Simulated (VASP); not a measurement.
# Si2Ge (P-6m2) in VASP: relaxation of cell and atoms with PBE

Aim: the relaxation of cell and atoms of Si2Ge with PBE.

Everything below comes from runs of VASP 6.6.1. Logs are shortened: lines on timing, memory, paths and dates and some standing lists are left out, and cuts for length are marked.

### 1 The cell of the first run

Symmetry: P-6m2, No. 187, hexagonal system. The conventional cell has a = 2.869 Å, b = 2.869 Å, c = 13.704 Å, α = 90.00°, β = 90.00°, γ = 120.00°. Si (site symmetry -6m2) has 12 Si at 2.69 to 2.87 Å within 3.5 Å. Within 3.5 Å of Si (site symmetry 3m) lie 9 Si at 2.69 to 2.87 Å and 3 Ge at 2.92 Å. Within 3.8 Å of Si (site symmetry -6m2) lie 6 Ge at 2.86 Å and 6 Si at 2.87 Å. Within 3.8 Å of Ge (site symmetry 3m) lie 6 Si at 2.86 to 2.92 Å and 6 Ge at 2.87 Å.

### 2 Relaxation of cell and atoms, PBE

INCAR reads:

```
ALGO = Normal ; EDIFF = 1E-7
EDIFFG = -0.01 ; ENCUT = 500
GGA = PE ; GGA_COMPAT = F
IBRION = 2 ; ISIF = 3
ISMEAR = 0 ; LASPH = T
LCHARG = F ; LREAL = F
LWAVE = F ; NELM = 120
NELMIN = 4 ; NSW = 100
PREC = Accurate ; SIGMA = 0.1
```

KPOINTS reads:

```
k-points
0
Gamma
  18 18 4
```

POSCAR reads:

```
Si2Ge
1.0
    2.8686108506      0.0000000000      0.0000000000
   -1.4343054253      2.4842898701      0.0000000000
    0.0000000000      0.0000000000     13.7035452353
Si Ge
4 2
Direct
    0.3333333333      0.6666666667      0.0000000000
    0.6666666667      0.3333333333      0.8454701587
    0.6666666667      0.3333333333      0.1545298413
    0.6666666667      0.3333333333      0.5000000000
    0.3333333333      0.6666666667      0.6703326603
    0.3333333333      0.6666666667      0.3296673397
```

Potentials or basis: VASP PAW PBE potentials, release 64 (Si, Ge_d).

The run is started by

```console
> cat potpaw_PBE.64/Si/POTCAR potpaw_PBE.64/Ge_d/POTCAR > POTCAR
> mpirun -np 1 vasp_std > vasp.out
```

OUTCAR:

```text
EDIFF = 1E-7
   EDIFFG = -0.01
   ENCUT = 500
   GGA = PE
   IBRION = 2
   ISIF = 3
   ISMEAR = 0
   LASPH = T
   LREAL = F
   NELM = 120
   NELMIN = 4
   NSW = 100
   PREC = Accurate

 ion  position               nearest neighbor table
   1  0.333  0.667  0.000-   2 2.69   3 2.69   2 2.69   3 2.69   2 2.69   3 2.69
   2  0.667  0.333  0.845-   1 2.69   1 2.69   1 2.69   5 2.92   5 2.92   5 2.92
   3  0.667  0.333  0.155-   1 2.69   1 2.69   1 2.69   6 2.92   6 2.92   6 2.92
   4  0.667  0.333  0.500-   5 2.86   6 2.86   5 2.86   6 2.86   5 2.86   6 2.86
   5  0.333  0.667  0.670-   4 2.86   4 2.86   4 2.86   2 2.92   2 2.92   2 2.92
   6  0.333  0.667  0.330-   4 2.86   4 2.86   4 2.86   3 2.92   3 2.92   3 2.92

  LATTYP: Found a hexagonal cell.
 ALAT       =     2.8686108506
 C/A-ratio  =     4.7770666532

  Lattice vectors:

 A1 = (   2.8686108506,   0.0000000000,   0.0000000000)
 A2 = (  -1.4343054253,   2.4842898701,   0.0000000000)
 A3 = (   0.0000000000,   0.0000000000,  13.7035452353)

Analysis of symmetry for initial positions (statically):
=====================================================================
 Subroutine PRICEL returns:
 Original cell was already a primitive cell.

 Routine SETGRP: Setting up the symmetry group for a
 hexagonal supercell.

 Subroutine GETGRP returns: Found 12 space group operations
 (whereof 12 operations were pure point group operations)
 out of a pool of 24 trial point group operations.

The static configuration has the point symmetry D_3h.

Analysis of symmetry for dynamics (positions and initial velocities):
=====================================================================
 Subroutine PRICEL returns:
 Original cell was already a primitive cell.

 Routine SETGRP: Setting up the symmetry group for a
 hexagonal supercell.

 Subroutine GETGRP returns: Found 12 space group operations
 (whereof 12 operations were pure point group operations)
 out of a pool of 24 trial point group operations.

The dynamic configuration has the point symmetry D_3h.

 Subroutine INISYM returns: Found 12 space group operations
 (whereof 12 operations are pure point group operations),
 and found     1 'primitive' translations

----------------------------------------------------------------------------------------

                                     Primitive cell

  volume of cell :      97.6578

  direct lattice vectors                    reciprocal lattice vectors
     2.868610851  0.000000000  0.000000000     0.348600787  0.201264758  0.000000000
    -1.434305425  2.484289870  0.000000000     0.000000000  0.402529516  0.000000000
     0.000000000  0.000000000 13.703545235     0.000000000  0.000000000  0.072973817

  length of vectors
     2.868610851  2.868610851 13.703545235     0.402529516  0.402529516  0.072973817

  position of ions in fractional coordinates (direct lattice)
     0.333333333  0.666666667  0.000000000
     0.666666667  0.333333333  0.845470159
     0.666666667  0.333333333  0.154529841
     0.666666667  0.333333333  0.500000000
     0.333333333  0.666666667  0.670332660
     0.333333333  0.666666667  0.329667340

  ion indices of the primitive-cell ions
   primitive index   ion index
                 1           1
                 2           2
                 3           3
                 4           4
                 5           5
                 6           6

----------------------------------------------------------------------------------------

 KPOINTS: k-points

Automatic generation of k-mesh.
 Grid dimensions read from file:
 generate k-points for:   18   18    4

 Generating k-lattice:

  Cartesian coordinates                     Fractional coordinates (reciprocal lattice)
     0.019366710  0.011181375  0.000000000     0.055555556  0.000000000  0.000000000
     0.000000000  0.022362751  0.000000000     0.000000000  0.055555556  0.000000000
     0.000000000  0.000000000  0.018243454     0.000000000  0.000000000  0.250000000

  Length of vectors
     0.022362751  0.022362751  0.018243454

  Shift w.r.t. Gamma in fractional coordinates (k-lattice)
     0.000000000  0.000000000  0.000000000

 Subroutine IBZKPT returns following result:
 ===========================================

 Found    111 irreducible k-points:

 Following reciprocal coordinates:
            Coordinates               Weight
  0.000000  0.000000  0.000000      1.000000
  0.055556 -0.000000  0.000000      6.000000
  0.111111 -0.000000  0.000000      6.000000
  0.166667  0.000000  0.000000      6.000000
  0.222222  0.000000  0.000000      6.000000
  0.277778  0.000000  0.000000      6.000000
[... 16 lines left out ...]
  0.333333  0.111111  0.000000     12.000000
  0.388889  0.111111  0.000000     12.000000
 [... further k-points ...]
   k-points           NKPTS =    111   k-points in BZ     NKDIM =    111   number of bands    NBANDS=     26
   number of dos      NEDOS =    301   number of ions     NIONS =      6
   total plane-waves  NPLWV =  57600
   dimension x,y,z NGX =    24 NGY =   24 NGZ =  100
   dimension x,y,z NGXF=    48 NGYF=   48 NGZF=  200
   ions per type =               4   2
   NGX,Y,Z   is equivalent  to a cutoff of  13.91, 13.91, 12.13 a.u.
   NGXF,Y,Z  is equivalent  to a cutoff of  27.82, 27.82, 24.26 a.u.
 SYSTEM =  unknown system
   PREC   = accura    normal or accurate (medium, high low for compatibility)
   ISTART =      0    job   : 0-new  1-cont  2-samecut
   ICHARG =      2    charge: 1-file 2-atom 10-const
   ISPIN  =      1    spin polarized calculation?
   LNONCOLLINEAR =      F non collinear calculations
   LSORBIT =      F    spin-orbit coupling
   LASPH  =      T    aspherical Exc in radial PAW
   ENCUT  =  500.0 eV  36.75 Ry    6.06 a.u.   5.23  5.23 24.98*2*pi/ulx,y,z
   NELM   =    120;   NELMIN=  4; NELMDL= -5     # of ELM steps
   EDIFF  = 0.1E-06   stopping-criterion for ELM
   LREAL  =      F    real-space projection
   EDIFFG = -.1E-01   stopping-criterion for IOM
   NSW    =    100    number of steps for IOM
   IBRION =      2    ionic relax: 0-MD 1-quasi-New 2-CG
   NFREE  =      1    steps in history (QN), initial steepest desc. (CG)
   ISIF   =      3    stress and relaxation
   ISYM   =      2    0-nonsym 1-usesym 2-fastsym
   POTIM  = 0.5000    time-step for ionic-motion
   TEBEG  =    0.0;   TEEND  =   0.0 temperature during run
   PSTRESS=    0.0 pullay stress
   NELECT =      44.0000    total number of electrons
   NUPDOWN=      -1.0000    fix difference up-down
   EMIN   =  10.00;   EMAX   =-10.00  energy-range for DOS
   EFERMI =   0.00;   METHOD = LEGACY
   ISMEAR =     0;   SIGMA  =   0.10  broadening in eV -4-tet -1-fermi 0-gaus
   EFERMI_NEDOS =   21; number of points for ismear=-14 and -15
   IALGO  =     38    algorithm
   IMIX   =      4    mixing-type and parameters
     AMIX     =   0.40;   BMIX     =  1.00
     AMIX_MAG =   1.60;   BMIX_MAG =  1.00
  volume/ion in A,a.u.               =      16.28       109.84
  Fermi-wavevector in a.u.,A,eV,Ry     =   1.255038  2.371677 21.430804  1.575120
  Thomas-Fermi vector in A             =   2.388814
   LORBIT       =      0    0 simple, 1 ext, 2 COOP (PROOUT), +10 PAW based schemes
   GGA     = PE    functional components
   LHFCALC =     F    Hartree Fock is set to
   AEXX    =    0.0000 exact exchange contribution
   IVDW    =     0    specifies the selected vdW correction
   LEPSILON=     F    determine dielectric tensor
   LRPA    =     F    only Hartree local field effects (RPA)
 conjugate gradient relaxation of ions
 non-spin polarized calculation
 Gauss-broadening in eV      SIGMA  =   0.10
  energy-cutoff  :      500.00
  volume of cell :       97.66
 maximum number of plane-waves:      2516
 NGX is ok and might be reduce to    24
   NGX = 11   NGY = 11   NGZ = 49

--------------------------------------- Ionic step        1  -------------------------------------------

 number of electron      44.0000017 magnetization

 Free energy of the ion-electron system (eV)
  ---------------------------------------------------
  ext. energy  EPLUGINS =         0.00000000
  ---------------------------------------------------
  free energy    TOTEN  =       -27.62172497 eV

  energy without entropy =      -27.60759718  energy(sigma->0) =      -27.61466107

------------------------ aborting loop because EDIFF is reached ----------------------------------------

  FORCE on cell =-STRESS in cart. coord.  units (eV):
  Direction    XX          YY          ZZ          XY          YZ          ZX
  --------------------------------------------------------------------------------------
  -------------------------------------------------------------------------------------
  Total       -0.3222061     -0.3222061      0.6428588      0.0000000      0.0000000      0.0000000
  in kB       -5.2861265     -5.2861265     10.5467670      0.0000000      0.0000000      0.0000000
  external PRESSURE =      -0.0084953 kB  Pullay stress =       0.0000000 kB
[... 101 lines left out ...]
  FREE ENERGIE OF THE ION-ELECTRON SYSTEM (eV)
  ---------------------------------------------------
  free  energy   TOTEN  =       -27.6441081008 eV

  energy  without entropy=      -27.6338626382  energy(sigma->0) =      -27.63898537

[... ionic steps 4 to 9 ...]

--------------------------------------- Ionic step       10  -------------------------------------------

 number of electron      44.0000007 magnetization

------------------------ aborting loop because EDIFF is reached ----------------------------------------

  FORCE on cell =-STRESS in cart. coord.  units (eV):
  Direction    XX          YY          ZZ          XY          YZ          ZX
  --------------------------------------------------------------------------------------
  -------------------------------------------------------------------------------------
  Total       -0.1374495     -0.1374495     -0.1468827      0.0000000      0.0000000     -0.0000000
  in kB       -2.2488530     -2.2488530     -2.4031920      0.0000000      0.0000000     -0.0000000
  external PRESSURE =      -2.3002993 kB  Pullay stress =       0.0000000 kB
[... 65 lines left out ...]
  energy  without entropy=      -27.6431269298  energy(sigma->0) =      -27.64752864

--------------------------------------- Ionic step       12  -------------------------------------------

 number of electron      44.0000003 magnetization

 Free energy of the ion-electron system (eV)
  ---------------------------------------------------
  ext. energy  EPLUGINS =         0.00000000
  ---------------------------------------------------
  free energy    TOTEN  =       -27.65197250 eV

  energy without entropy =      -27.64317900  energy(sigma->0) =      -27.64757575

 E-fermi :   8.6528     XC(G=0): -11.1614

 val. band max:        8.6327355149   @ k =   0.2222   0.2222   0.0000
 cond. band min:       8.6672596636   @ k =   0.2778   0.0556   0.2500
 fundamental gap:      0.0345241487
 Fermi energy:         8.6527798875

 k-point     1 :       0.0000    0.0000    0.0000
  band No.  band energies     occupation
      1     -16.2231      2.00000
      2     -16.2222      2.00000
      3     -16.2049      2.00000
      4     -16.2049      2.00000
      5     -16.2048      2.00000
      6     -16.2048      2.00000
[... 685 lines left out ...]
     25      10.0188      0.00000
     26      10.0287      0.00000

 [... further k-points ...]

------------------------ aborting loop because EDIFF is reached ----------------------------------------

  FORCE on cell =-STRESS in cart. coord.  units (eV):
  Direction    XX          YY          ZZ          XY          YZ          ZX
  --------------------------------------------------------------------------------------
  -------------------------------------------------------------------------------------
  Total       -0.0024041     -0.0024041     -0.0196824      0.0000000     -0.0000000     -0.0000000
  in kB       -0.0394485     -0.0394485     -0.3229638      0.0000000     -0.0000000     -0.0000000
  external PRESSURE =      -0.1339536 kB  Pullay stress =       0.0000000 kB
[... 21 lines left out ...]
  FREE ENERGIE OF THE ION-ELECTRON SYSTEM (eV)
  ---------------------------------------------------
  free  energy   TOTEN  =       -27.6519724953 eV

  energy  without entropy=      -27.6431790025  energy(sigma->0) =      -27.64757575

 reached required accuracy - stopping structural energy minimisation
```

Wall time 40 min (1 thread of Intel Xeon Platinum 8488C (Sapphire Rapids), shared host); peak memory 0.39 GiB.

Results:

```
Free energy                           : -27.6520 eV
Relaxed volume                        : 16.27 Å³/atom
Relaxed cell                          : a = 2.822 Å, b = 2.822 Å, c = 14.163 Å, α = 90.00°, β = 90.00°, γ = 120.00°
Space group after relaxing (to 0.1 Å) : P-6m2 (No. 187)
Energy gained by relaxing             : 5.0 meV/atom
Ionic steps                           : 12
Pressure after relaxing               : 0.0 GPa
Largest force after relaxing          : 0.009 eV/Å
```

Forces on the atoms (eV/Å):
```
Si   0.000  0.000  0.000
Si   0.000  0.000 -0.002
Si   0.000  0.000  0.002
Si   0.000  0.000  0.000
Ge   0.000  0.000  0.009
Ge   0.000  0.000 -0.009
```

The path:
```tsv
step	energy change (eV)	largest force (eV/Å)	pressure (GPa)	volume (Å³)
1	0.0000	0.0491	0.00	97.66
2	-0.0050	0.0477	0.01	97.65
3	-0.0224	0.0361	-0.02	97.62
4	-0.0073	0.1392	0.14	97.45
5	-0.0286	0.0714	-0.03	97.58
6	-0.0286	0.0796	-0.04	97.57
7	-0.0287	0.0763	-0.02	97.57
8	-0.0297	0.0395	0.05	97.51
9	-0.0301	0.0171	0.14	97.44
10	-0.0300	0.0096	-0.23	97.92
11	-0.0302	0.0137	-0.02	97.66
12	-0.0302	0.0094	-0.01	97.64
```

Final structure:
```
CELL_PARAMETERS angstrom
2.82151 0.00000 0.00000
-1.41075 2.44350 0.00000
0.00000 0.00000 14.16259
ATOMIC_POSITIONS crystal
Si 0.33333 0.66667 0.00000
Si 0.66667 0.33333 0.84783
Si 0.66667 0.33333 0.15217
Si 0.66667 0.33333 0.50000
Ge 0.33333 0.66667 0.67189
Ge 0.33333 0.66667 0.32811
```

Caveat: the highest band isn't always empty, so the run may have too few bands.

A closer look at the VASP input:

There is a warning in the output of the VASP run above:

```
Your highest band is occupied at some k-points! Unless you are
performing a calculation for an insulator or semiconductor, without
unoccupied bands, you have included TOO FEW BANDS!! Please increase
the parameter NBANDS in file INCAR to ensure that the highest band
is unoccupied at all k-points. It is always recommended to include
a few unoccupied bands to accelerate the convergence of
molecular-dynamics runs (even for insulators or semiconductors),
since the presence of unoccupied bands improves wavefunction
prediction and helps to suppress 'band-crossings'.
```

With 26 bands the highest one wasn't always empty. A run without an empty band can't tell whether further states should be occupied, and if they should, its results are off.

The run was repeated with this line in the INCAR, and nothing else changed:

```
NBANDS = 37
```

The warning no longer appears.

|  | first run | second run |
| --- | --- | --- |
| energy per atom, σ → 0 (eV) | -4.6079 | -4.6125 |
| relaxed volume per atom (Å³) | 16.27 | 16.24 |
| relaxed length of the first cell vector (Å) | 2.822 | 2.818 |
| relaxed length of the third cell vector (Å) | 14.163 | 14.167 |

With the change the energy per atom falls by 0.0046 eV. As far as this setting goes, the second run's values are the better ones. But the second run ends far from its input cell, whose plane waves it kept, so it should be relaxed again from there. The other settings and the input cell are as before, and weren't tested.

Both runs used VASP 6.6.1, the later one in a build with local bug fixes that don't change this comparison. The second took 33 min on one core of an Intel Xeon 6975P-C, on a shared host.
